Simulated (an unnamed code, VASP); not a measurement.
# K2Li2Mg2Si7O18 (glassy 64SiO2-18MgO-9Li2O-9K2O (mol %)): VASP beside the unnamed code, part 2 of 2

One calculation is typed for both programs; each brings its own data sets. How far apart do they land? Of the first pair: The structure shown is the start of the unnamed-code relaxation below; VASP solves that cell, so the two are compared at the walk's first step.

VASP 6.6.1 and the unnamed code.

So far. Step 3 (VASP: single point, PBE, start cell, pair 1): The run ends at a pressure of -3.97 GPa, with forces up to 0.51 eV/Å.

## Step 5: unnamed code: relaxation, PBE

This run makes the geometry at which the two programs are then compared.

The structure compared here is the end of the unnamed-code relaxation.

This is the run of step 2 again, met here at its other cell.

## Step 6: VASP: single point, PBE, relaxed atoms in a fixed cell, pair 2

The same cell, functional and mesh now go to VASP, with its own data sets.

File INCAR:

```
SYSTEM = K2Li2Mg2Si7O18
PREC = Accurate
ENCUT = 750
EDIFF = 1E-06
NELM = 120
ISMEAR = 0
SIGMA = 0.01
LREAL = Auto
ALGO = Normal
GGA = PE
NBANDS = 518
LORBIT = 11
LWAVE = .FALSE.
LCHARG = .FALSE.
ISIF = 2
LASPH = .TRUE.
GGA_COMPAT = .FALSE.
EFERMI = MIDGAP
```

File POSCAR:

```
K2Li2Mg2Si7O18
1.0
   12.5823200000     -0.0120000000      0.0032400000
   -0.0120000000     13.0907200000     -0.0546400000
    0.0032400000     -0.0546400000     13.0751400000
Si Mg Li K O
35 10 10 10 90
Direct
    0.6222900000      0.8026300000      0.7873000000
    0.5811300000      0.2034100000      0.2923200000
    0.0518200000      0.8176700000      0.1717500000
    0.8896300000      0.2629600000      0.4485500000
    0.9958200000      0.8356500000      0.4002500000
    0.6109700000      0.0670600000      0.4923100000
    0.0541600000      0.9898900000      0.0049600000
    0.5123300000      0.1218500000      0.8797500000
    0.2744800000      0.2817300000      0.0654100000
    0.3888100000      0.3409900000      0.2699200000
    0.4761600000      0.7785600000      0.2395600000
    0.8182100000      0.4571300000      0.3116200000
    0.0660000000      0.2627800000      0.6189800000
    0.9184500000      0.9251200000      0.8247300000
    0.3148300000      0.6435900000      0.5979800000
    0.2702700000      0.0520700000      0.0970000000
    0.6937900000      0.6712500000      0.6058600000
    0.3881700000      0.3307800000      0.8571700000
    0.1553400000      0.5983000000      0.8799300000
    0.6567400000      0.1981100000      0.0704500000
    0.7907400000      0.4905200000      0.8786800000
    0.4959700000      0.7235800000      0.4671800000
    0.7028200000      0.4393300000      0.0908400000
    0.2329300000      0.4399000000      0.7002800000
    0.5961800000      0.4616600000      0.6184000000
    0.7137300000      0.2550600000      0.6188300000
    0.8468300000      0.7547600000      0.0861600000
    0.3978400000      0.9516300000      0.5141600000
    0.8727000000      0.2761300000      0.7839300000
    0.0476700000      0.3148100000      0.1539100000
[... 119 atom lines left out ...]
    0.6439800000      0.6990200000      0.7173000000
    0.5024500000      0.6160600000      0.8967400000
    0.2191300000      0.7005500000      0.5415600000
    0.7970400000      0.4629400000      0.0007200000
    0.4148600000      0.6365600000      0.5102900000
    0.8031200000      0.2951100000      0.5393500000
```

File KPOINTS:

```
Automatic mesh
0
Gamma
1 1 1
0 0 0
```

The projector-augmented-wave data sets are Si, Mg, Li_sv, K_sv and O (PBE family, release 64).

Command:

```console
$ export OMP_NUM_THREADS=3
$ mpirun -np 1 vasp_gam
```

Output:

```text
[... set-up lines as in an earlier step ...]
 entering main loop
       N       E                     dE             d eps       ncg     rms          rms(c)
DAV:   1     0.101520422748E+05    0.10152E+05   -0.56521E+05  1036   0.210E+03
DAV:   2    -0.132126390913E+03   -0.10284E+05   -0.98059E+04  1284   0.472E+02
DAV:   3    -0.118734363053E+04   -0.10552E+04   -0.10469E+04  1250   0.160E+02
DAV:   4    -0.123751464695E+04   -0.50171E+02   -0.49940E+02  1416   0.326E+01
[...]
DAV:  19    -0.108341101577E+04    0.12748E-05   -0.14800E-05  1216   0.848E-03    0.162E-02
DAV:  20    -0.108341101536E+04    0.40949E-06   -0.12503E-05  1240   0.802E-03    0.838E-03
DAV:  21    -0.108341101524E+04    0.11764E-06   -0.38403E-06  1080   0.441E-03
   1 F= -.10834110E+04 E0= -.10834110E+04  d E =0.000000E+00
```

Hardware: 1 × NVIDIA H100 80GB HBM3 (shared with other runs) with 1 MPI rank × 3 threads of AMD EPYC 7R13 (Zen 3), shared host.

OUTCAR, selected parts (step 6):

```text
  Total      -13.1226412    -21.6985278    -16.8259887      1.1325877      1.4769064      0.4306395
  in kB       -9.7626835    -16.1427762    -12.5178156      0.8425968      1.0987552      0.3203773
  external PRESSURE =     -12.8077584 kB  Pullay stress =       0.0000000 kB

  FREE ENERGIE OF THE ION-ELECTRON SYSTEM (eV)
  ---------------------------------------------------
  free  energy   TOTEN  =     -1083.4110152383 eV

  energy  without entropy=    -1083.4110152383  energy(sigma->0) =    -1083.41101524

[... 1 part as in an earlier step ...]

[... 2 further parts left out ...]
[key lines of the parts left out:]
E-fermi :   3.2229
```

The run ends at a pressure of -1.28 GPa, with forces up to 0.11 eV/Å.

## Step 7: Differences

What differs besides the data sets and the points named for the pairs above, as far as they apply: the data sets hold 900 valence electrons in the unnamed code (on its default PAW (the set named soft_2) files) and 820 in VASP; the cutoff is 420 eV in the unnamed code and 750 eV in VASP (PREC = Accurate, projectors in real space). Total energies have different zeros and are not compared.

Both answers:

```tsv
quantity	unnamed code	VASP	difference
pressure (GPa)	-1.21	-1.28	+0.07
gap on the k mesh (eV)	3.621	3.616	+0.005
```

Forces on 8 of the 155 atoms, those with the largest forces and the largest differences (eV/Å; atoms numbered as in POSCAR):

```tsv
atom	unnamed code x, y, z	VASP x, y, z
Si2	-0.019, 0.008, 0.018	-0.037, -0.101, -0.014
Si12	0.022, -0.015, -0.006	0.074, -0.061, -0.057
Si14	-0.031, -0.036, 0.044	0.006, -0.084, 0.051
Si15	-0.013, -0.007, 0.018	0.026, -0.097, -0.002
Si19	-0.011, -0.019, -0.025	-0.026, -0.021, -0.102
O101	0.011, -0.001, 0.020	-0.007, -0.017, 0.103
O106	-0.010, 0.000, 0.001	-0.084, 0.051, -0.007
O118	0.027, 0.012, 0.004	-0.067, 0.019, 0.048
```

The forces differ by 29 meV/Å r.m.s., which is 93.4 % of the r.m.s. force of 0.032 eV/Å (both taken over all components). A gap on the mesh is an upper bound, since the band edges may lie between its points.

## Step 8: Outcome

```yaml
r_m_s_force_difference_single_point_pbe_start_cell_pair_1: 29 meV/Å
r_m_s_force_difference_single_point_pbe_relaxed_atoms_in_a_fixed_cell_pair_2: 29 meV/Å
```

What this shows: The r.m.s. force difference is 29 meV/Å (single point, PBE, relaxed atoms in a fixed cell, pair 2), beyond the 12 meV/Å picked in this series as the mark of a large difference. The data sets hold unlike numbers of valence electrons (900 in the unnamed code and 820 in VASP), so part of the differences may come from the potentials. What causes the difference of the single point, PBE, start cell, pair 1 pair stays open here. What causes the difference of the single point, PBE, relaxed atoms in a fixed cell, pair 2 pair stays open here. Such differences can come from data sets, numerical settings and the points named under the comparisons, not from the functional's error against experiment.

## Rerun: projectors in real space

The input of VASP's single point in step 6 has LREAL = Auto at a cutoff of 750 eV. Projectors in real space are an approximation, made from tables in the data sets that end at a certain wave vector.

The rerun applies the projectors in reciprocal space. Changes to INCAR:

```diff
-LREAL = Auto
+LREAL = .FALSE.
```

VASP rounds the bands to 544 for these ranks. Started by `mpirun -np 32 vasp_gam`, it ends with:

```text
DAV:  18    -0.108340921352E+04    0.11528E-05   -0.33855E-05  1504   0.842E-03    0.186E-02
DAV:  19    -0.108340921299E+04    0.52557E-06   -0.11496E-05  1312   0.757E-03    0.101E-02
DAV:  20    -0.108340921282E+04    0.16828E-06   -0.59144E-06  1344   0.578E-03
   1 F= -.10834092E+04 E0= -.10834092E+04  d E =0.000000E+00
```

The runs of the test:

| run | LREAL | energy (eV) | gap (eV) | pressure (GPa) | largest force (eV/Å) |
| --- | --- | --- | --- | --- | --- |
| first run | Auto | -1083.4110 | 3.616 | -1.28 | 0.112 |
| rerun | off | -1083.4092 | 3.616 | -1.28 | 0.113 |

The first run was on 1 × NVIDIA H100 80GB HBM3 (shared with other runs) with 1 MPI rank × 3 threads of AMD EPYC 7R13 (Zen 3), shared host. The rerun used another build of VASP 6.6.1, on 32 MPI ranks of AMD EPYC (Zen 4) in a virtual machine, shared host.

Single force components change by up to 0.020 eV/Å. The new values replace the first ones. The other numbers above are still those of the first settings.

Beside the unnamed code, whose run is unchanged (differences are the unnamed code less VASP):

| quantity | unnamed code | VASP, first | VASP, rerun | difference, first | difference, rerun |
| --- | --- | --- | --- | --- | --- |
| gap (eV) | 3.621 | 3.616 | 3.616 | +0.005 | +0.005 |
| pressure (GPa) | -1.21 | -1.28 | -1.28 | +0.07 | +0.07 |

The r.m.s. difference from the unnamed code's forces goes from 29 to 29 meV/Å.

[Lines on the potential files, build, host, timing and source positions are cut from VASP's logs without a mark.]

[Logs are printed without paths, hosts, clocks, repeated set-up lines and the standing remarks that a program may print on its own settings, such as how far it seeks lower states.]

[Hosts, paths, dates, database ids (printed as entryN), source tags and the programs' standing remarks are cut or masked in the printed files.]

[VASP runs that did not converge can be left out without a line of their own.]
